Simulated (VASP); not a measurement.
# PbO (Fm-3m) in VASP: G0W0 quasiparticle levels with PBE

Aim: the G0W0 quasiparticle levels of PbO with PBE.

Everything below comes from runs of VASP 6.6.1. Logs are shortened: lines on timing, memory, paths and dates and some standing lists are left out, and cuts for length are marked.

**1. The cell of the first run**

It takes space group Fm-3m (No. 225, cubic). The conventional cell has a = 5.213 Å, b = 5.213 Å, c = 5.213 Å, α = 90.00°, β = 90.00°, γ = 90.00°. Pb (site symmetry m-3m) has 6 O at 2.61 Å within 3.4 Å. O (site symmetry m-3m) has 6 Pb at 2.61 Å within 3.4 Å.

**2. G0W0 quasiparticle levels, PBE**

The input, POSCAR:

```
PbO
1.0
    0.0000000000      2.6065174968      2.6065174968
    2.6065174968      0.0000000000      2.6065174968
    2.6065174968      2.6065174968      0.0000000000
Pb O
1 1
Direct
    0.0000000000      0.0000000000      0.0000000000
    0.5000000000      0.5000000000      0.5000000000
```

The input, INCAR.step1:

```
ALGO = Normal
EDIFF = 1E-8
ENCUT = 500
GGA = PE
ISMEAR = 0
LASPH = True
LCHARG = False
LREAL = False
LWAVE = True
NELM = 60
PREC = Accurate
SIGMA = 0.01
```

The input, INCAR.step2:

```
ALGO = Exact
EDIFF = 1E-8
ENCUT = 500
GGA = PE
ISMEAR = 0
ISTART = 1
LASPH = True
LCHARG = False
LOPTICS = True
LREAL = False
LWAVE = True
NBANDS = 71
NELM = 1
PREC = Accurate
SIGMA = 0.01
```

The input, INCAR.step3:

```
ALGO = EVGW0
EDIFF = 1E-8
ENCUT = 500
ENCUTGW = 80.0
GGA = PE
ISMEAR = 0
ISTART = 1
LASPH = True
LCHARG = False
LREAL = False
LWAVE = False
NBANDS = 71
NBANDSGW = 19
NELMGW = 1
NOMEGA = 48
PREC = Accurate
PRECFOCK = Fast
SIGMA = 0.01
```

The input, KPOINTS:

```
k-points
0
Gamma
  4 4 4
```

Potentials or basis: VASP PAW PBE potentials, release 64 (Pb_d_GW, O_GW).

Started as:

```bash
$ cat potpaw_PBE.64/Pb_d_GW/POTCAR potpaw_PBE.64/O_GW/POTCAR > POTCAR
$ cp INCAR.step1 INCAR
$ mpirun -np 1 vasp_std > vasp.out
$ cp INCAR.step2 INCAR
$ mpirun -np 1 vasp_std > vasp.out
$ cp INCAR.step3 INCAR
$ mpirun -np 1 vasp_std > vasp.out
```

OUTCAR:

```text
EDIFF = 1E-8
   ENCUT = 500
   ENCUTGW = 80.0
   GGA = PE
   ISMEAR = 0
   ISTART = 1
   LASPH = True
   LREAL = False
   NELMGW = 1
   PREC = Accurate
   PRECFOCK = Fast

 ion  position               nearest neighbor table
   1  0.000  0.000  0.000-
   2  0.500  0.500  0.500-

  LATTYP: Found a face centered cubic cell.
 ALAT       =     5.2130349936

  Lattice vectors:

 A1 = (   0.0000000000,   2.6065174968,   2.6065174968)
 A2 = (   2.6065174968,   0.0000000000,   2.6065174968)
 A3 = (   2.6065174968,   2.6065174968,   0.0000000000)

Analysis of symmetry for initial positions (statically):
=====================================================================
 Subroutine PRICEL returns:
 Original cell was already a primitive cell.

 Routine SETGRP: Setting up the symmetry group for a
 face centered cubic supercell.

 Subroutine GETGRP returns: Found 48 space group operations
 (whereof 48 operations were pure point group operations)
 out of a pool of 48 trial point group operations.

The static configuration has the point symmetry O_h .

Analysis of symmetry for dynamics (positions and initial velocities):
=====================================================================
 Subroutine PRICEL returns:
 Original cell was already a primitive cell.

 Routine SETGRP: Setting up the symmetry group for a
 face centered cubic supercell.

 Subroutine GETGRP returns: Found 48 space group operations
 (whereof 48 operations were pure point group operations)
 out of a pool of 48 trial point group operations.

The dynamic configuration has the point symmetry O_h .

 Subroutine INISYM returns: Found 48 space group operations
 (whereof 48 operations are pure point group operations),
 and found     1 'primitive' translations

----------------------------------------------------------------------------------------

                                     Primitive cell

  volume of cell :      35.4170

  direct lattice vectors                    reciprocal lattice vectors
     0.000000000  2.606517497  2.606517497    -0.191826834  0.191826834  0.191826834
     2.606517497  0.000000000  2.606517497     0.191826834 -0.191826834  0.191826834
     2.606517497  2.606517497  0.000000000     0.191826834  0.191826834 -0.191826834

  length of vectors
     3.686172395  3.686172395  3.686172395     0.332253823  0.332253823  0.332253823

  position of ions in fractional coordinates (direct lattice)
     0.000000000  0.000000000  0.000000000
     0.500000000  0.500000000  0.500000000

  ion indices of the primitive-cell ions
   primitive index   ion index
                 1           1
                 2           2

----------------------------------------------------------------------------------------

 KPOINTS: k-points

Automatic generation of k-mesh.
 Grid dimensions read from file:
 generate k-points for:    4    4    4

 Generating k-lattice:

  Cartesian coordinates                     Fractional coordinates (reciprocal lattice)
    -0.047956709  0.047956709  0.047956709     0.250000000  0.000000000  0.000000000
     0.047956709 -0.047956709  0.047956709     0.000000000  0.250000000  0.000000000
     0.047956709  0.047956709 -0.047956709     0.000000000  0.000000000  0.250000000

  Length of vectors
     0.083063456  0.083063456  0.083063456

  Shift w.r.t. Gamma in fractional coordinates (k-lattice)
     0.000000000  0.000000000  0.000000000

 Subroutine IBZKPT returns following result:
 ===========================================

 Found      8 irreducible k-points:

 Following reciprocal coordinates:
            Coordinates               Weight
  0.000000  0.000000  0.000000      1.000000
  0.250000  0.000000  0.000000      8.000000
  0.500000  0.000000  0.000000      4.000000
  0.250000  0.250000  0.000000      6.000000
  0.500000  0.250000  0.000000     24.000000
 -0.250000  0.250000  0.000000     12.000000
  0.500000  0.500000  0.000000      3.000000
 -0.250000  0.500000  0.250000      6.000000
   k-points           NKPTS =      8   k-points in BZ     NKDIM =     64   number of bands    NBANDS=     71
   number of dos      NEDOS =    301   number of ions     NIONS =      2
   total plane-waves  NPLWV =  21952
   dimension x,y,z NGX =    28 NGY =   28 NGZ =   28
   dimension x,y,z NGXF=    56 NGYF=   56 NGZF=   56
   ions per type =               1   1
   NGX,Y,Z   is equivalent  to a cutoff of  12.63, 12.63, 12.63 a.u.
   NGXF,Y,Z  is equivalent  to a cutoff of  25.26, 25.26, 25.26 a.u.
 SYSTEM =  unknown system
   PREC   = accura    normal or accurate (medium, high low for compatibility)
   ISTART =      1    job   : 0-new  1-cont  2-samecut
   ICHARG =      0    charge: 1-file 2-atom 10-const
   ISPIN  =      1    spin polarized calculation?
   LNONCOLLINEAR =      F non collinear calculations
   LSORBIT =      F    spin-orbit coupling
   LASPH  =      T    aspherical Exc in radial PAW
   ENCUT  =  500.0 eV  36.75 Ry    6.06 a.u.   6.72  6.72  6.72*2*pi/ulx,y,z
   NELM   =     60;   NELMIN=  2; NELMDL=  0     # of ELM steps
   EDIFF  = 0.1E-07   stopping-criterion for ELM
   LREAL  =      F    real-space projection
   EDIFFG = 0.1E-06   stopping-criterion for IOM
   NSW    =      0    number of steps for IOM
   IBRION =     -1    ionic relax: 0-MD 1-quasi-New 2-CG
   NFREE  =      0    steps in history (QN), initial steepest desc. (CG)
   ISIF   =      0    stress and relaxation
   ISYM   =      3    0-nonsym 1-usesym 2-fastsym
   POTIM  = 0.5000    time-step for ionic-motion
   TEBEG  =    0.0;   TEEND  =   0.0 temperature during run
   PSTRESS=    0.0 pullay stress
   NELECT =      22.0000    total number of electrons
   NUPDOWN=      -1.0000    fix difference up-down
   EMIN   =  10.00;   EMAX   =-10.00  energy-range for DOS
   EFERMI =   0.00;   METHOD = LEGACY
   ISMEAR =     0;   SIGMA  =   0.01  broadening in eV -4-tet -1-fermi 0-gaus
   EFERMI_NEDOS =   21; number of points for ismear=-14 and -15
   IALGO  =     38    algorithm
   IMIX   =      4    mixing-type and parameters
     AMIX     =   0.40;   BMIX     =  1.00
     AMIX_MAG =   1.60;   BMIX_MAG =  1.00
  volume/ion in A,a.u.               =      17.71       119.50
  Fermi-wavevector in a.u.,A,eV,Ry     =   1.396835  2.639635 26.546977  1.951148
  Thomas-Fermi vector in A             =   2.520150
   LORBIT       =      0    0 simple, 1 ext, 2 COOP (PROOUT), +10 PAW based schemes
   GGA     = PE    functional components
   LHFCALC =     T    Hartree Fock is set to
   PRECFOCK=fast      Normal, Fast or Accurate (Low or Medium for compatibility)
   ENCUT4O =  -1.0   cutoff for four orbital integrals eV
   NKREDX  =     1    reduce k-point grid by
   NKREDY  =     1    reduce k-point grid by
   NKREDZ  =     1    reduce k-point grid by
   AEXX    =    1.0000 exact exchange contribution
   HFSCREEN=    0.0000 screening length (either q_TF or 0.3 A-1)
   HFSCREENC=   0.0000 screening length for correlation (either q_TF or 0.3 A-1)
   ENCUTFOCK=  -1.0 apply spherical cutoff to Coloumb kernel
   IVDW    =     0    specifies the selected vdW correction
   LEPSILON=     F    determine dielectric tensor
   LRPA    =     F    only Hartree local field effects (RPA)
   LRPAFORCE           =     F    calculate RPA forces
   ENCUTGW             =  80.0    cutoff for response function in eV
   ENCUTGWSOFT         =  64.0    soft cutoff for Coulomb kernel in GW response function in eV
   ENCUTLF             =  -1.0    cutoff for local field effects
   NELMGW              =     1    number of iterations in solving QP/BSE equation
   NELMHF              =     1    number of iterations in the inner HF iteration
   NKREDLFX            =     1    NKREDLFY  =   1   NKREDLFZ  =   1
 non-spin polarized calculation
 Gauss-broadening in eV      SIGMA  =   0.01
  energy-cutoff  :      500.00
  volume of cell :       35.42
 maximum number of plane-waves:       934
 NGX is ok and might be reduce to    28
  NGX = 16; NGY = 16; NGZ = 16
   NGX = 13   NGY = 13   NGZ = 13
 maximum number of plane-waves:        64
 NGX is ok and might be reduce to    14

 QP shifts <psi_nk| G(iteration)W_0 |psi_nk>: iteration 1
 for sc-GW calculations column KS-energies equals QP-energies in previous step
 and V_xc(KS)=  KS-energies - (<T + V_ion + V_H > + <T+V_H+V_ion>^1  + <V_x>^1)

 k-point   1 :       0.0000    0.0000    0.0000
  band No.  KS-energies  QP-energies   sigma(KS)   V_xc(KS)     V^pw_x(r,r')   Z            occupation Imag(sigma)

      1    -135.3647    -163.1407     -29.3388       5.4430     -36.1737       0.7986       2.0000       1.1091
      2     -14.2201     -16.2275     -20.6889     -18.0410     -29.3185       0.7581       2.0000       2.6501
      3     -12.7843     -21.6234     -20.6657      -9.8430     -25.1922       0.8167       2.0000       1.0049
      4     -12.7843     -21.6234     -20.6657      -9.8430     -25.1922       0.8167       2.0000       1.0049
      5     -12.7843     -21.6234     -20.6657      -9.8430     -25.1922       0.8167       2.0000       1.0049
      6     -12.6595     -21.5710     -20.7991      -9.8873     -25.3967       0.8167       2.0000       1.0165
[... 11 lines left out ...]
     18      15.0199      15.0999      -8.4255      -8.5189      -3.9015       0.8557       0.0000      -0.9273
     19      17.5557      18.0675      -9.4192     -10.0023      -4.6594       0.8778       0.0000      -1.1368

 k-point   2 :       0.2500    0.0000    0.0000
  band No.  KS-energies  QP-energies   sigma(KS)   V_xc(KS)     V^pw_x(r,r')   Z            occupation Imag(sigma)

      1    -135.3647    -163.1525     -29.3389       5.4428     -36.1738       0.7989       2.0000       1.1092
      2     -13.9178     -15.8734     -21.1549     -18.5503     -29.8603       0.7508       2.0000       2.5941
      3     -12.7870     -21.6081     -20.6486      -9.8558     -25.1872       0.8173       2.0000       1.0176
      4     -12.7621     -21.6154     -20.6964      -9.8641     -25.2513       0.8173       2.0000       1.0211
      5     -12.7621     -21.6154     -20.6964      -9.8641     -25.2513       0.8173       2.0000       1.0211
      6     -12.6570     -21.5675     -20.8028      -9.8934     -25.3879       0.8168       2.0000       1.0217
[... 11 lines left out ...]
     18      18.5616      19.4150      -8.7320      -9.7140      -3.8106       0.8690       0.0000      -1.2613
     19      21.0845      22.2299      -9.9268     -11.2515      -4.8477       0.8646       0.0000      -1.4203
[... 96 lines left out ...]
      1    -135.3648    -163.1585     -29.3391       5.4413     -36.1738       0.7991       2.0000       1.1093
      2     -14.3361     -18.4291     -20.9815     -15.6596     -28.5358       0.7691       2.0000       2.1734
      3     -12.8820     -21.6555     -20.5474      -9.8173     -25.0821       0.8177       2.0000       1.0233
      4     -12.5866     -21.5384     -20.8479      -9.8735     -25.3622       0.8157       2.0000       0.9845
      5     -12.5866     -21.5384     -20.8479      -9.8735     -25.3622       0.8157       2.0000       0.9845
      6     -12.5790     -21.5305     -20.8711      -9.8981     -25.4650       0.8158       2.0000       1.0102
[... 11 lines left out ...]
     18      23.4435      24.5649      -8.5169      -9.7956      -3.5672       0.8770       0.0000      -1.3737
     19      24.3472      25.7514      -8.7755     -10.3797      -3.7744       0.8753       0.0000      -1.3838

 k-point   8 :      -0.2500    0.5000    0.2500
  band No.  KS-energies  QP-energies   sigma(KS)   V_xc(KS)     V^pw_x(r,r')   Z            occupation Imag(sigma)

      1    -135.3645    -163.1382     -29.3391       5.4439     -36.1737       0.7985       2.0000       1.1093
      2     -14.1655     -18.1342     -21.1190     -15.9434     -28.7382       0.7668       2.0000       2.1709
      3     -12.7425     -21.5940     -20.6828      -9.8451     -25.2096       0.8167       2.0000       1.0076
      4     -12.7425     -21.5940     -20.6828      -9.8451     -25.2096       0.8167       2.0000       1.0076
      5     -12.6565     -21.5646     -20.8113      -9.9188     -25.4343       0.8178       2.0000       1.0502
      6     -12.5865     -21.5360     -20.8479      -9.8734     -25.3622       0.8155       2.0000       0.9846
[... 11 lines left out ...]
     18      20.6066      21.3620     -10.1085     -10.9820      -5.2692       0.8648       0.0000      -1.2219
     19      23.0790      24.2052      -8.2567      -9.5451      -3.2837       0.8741       0.0000      -1.3373
```

Run time: 4 min. Hardware: 1 thread of Intel Xeon 8259CL, shared host; peak memory 0.34 GiB.

Results:

```yaml
Band_gap_on_the_k_mesh_mean-field_level: 0.50 eV, direct
Quasiparticle_gap: 1.18 eV
Least_direct_quasiparticle_gap: 1.18 eV
```

Mean-field levels at points of the mesh, in eV from the valence-band top:
| k point | band 7 | band 8 | band 9 | band 10 | band 11 | band 12 | band 13 | band 14 | band 15 |
| --- | --- | --- | --- | --- | --- | --- | --- | --- | --- |
| (0.00, 0.00, 0.00) | -16.12 | -7.38 | -2.38 | -2.38 | -2.38 | 8.48 | 8.48 | 8.48 | 10.45 |
| (0.50, 0.00, 0.00) | -16.06 | -8.42 | -1.96 | -1.96 | 0.00 | 0.50 | 5.15 | 5.15 | 10.27 |
| (0.50, 0.50, 0.00) | -15.12 | -5.91 | -5.29 | -3.38 | -3.38 | 4.08 | 6.44 | 6.44 | 6.72 |

Caveat: the k points lie up to 0.52 Å⁻¹ apart; screening cutoff and mesh are small and nothing is extrapolated, so the quasiparticle values aren't converged; spin-orbit coupling is left out, which moves the levels of the heavy elements. A k mesh can miss the band edges.

Refining the calculation:

There is a warning in the output of the VASP run above:

```
Automatic setting of frequency mesh for GW failed. Frequency mesh
properly not suitable for determining QP energies. Consider
increasing number of kpoints.
```

The frequency grid, with NOMEGA = 48 and OMEGAMAX left to VASP, is too coarse for a Kohn–Sham gap of 0.50 eV. The warning speaks of k-points, but it appears when OMEGAMAX/NOMEGA is more than about half the Kohn–Sham gap, and a denser frequency grid ends it on the same k mesh.

So the calculation was run again with these lines in the INCAR, all else as before:

```
NOMEGA = 144
OMEGAMAX = 30
```

The warning no longer appears. A third run, with NOMEGA = 240, tests whether that is enough.

|  | first run | second run | third run |
| --- | --- | --- | --- |
| quasiparticle gap (eV) | 1.18 | 0.83 | 0.82 |
| least direct quasiparticle gap (eV) | 1.18 | 1.02 | 1.01 |

The coarse grid made the gap 0.35 eV wider than the second run's. Refining further moves it by only 0.01 eV, so about 0.82 eV is the value to keep from these settings. The k mesh, the bands and the response cutoff are unchanged, so this says nothing about their convergence.

All runs used VASP 6.6.1, the later ones in a build with local bug fixes that don't change this comparison. The second took 105 s on one core of an Intel Xeon 6975P-C, on a shared host.
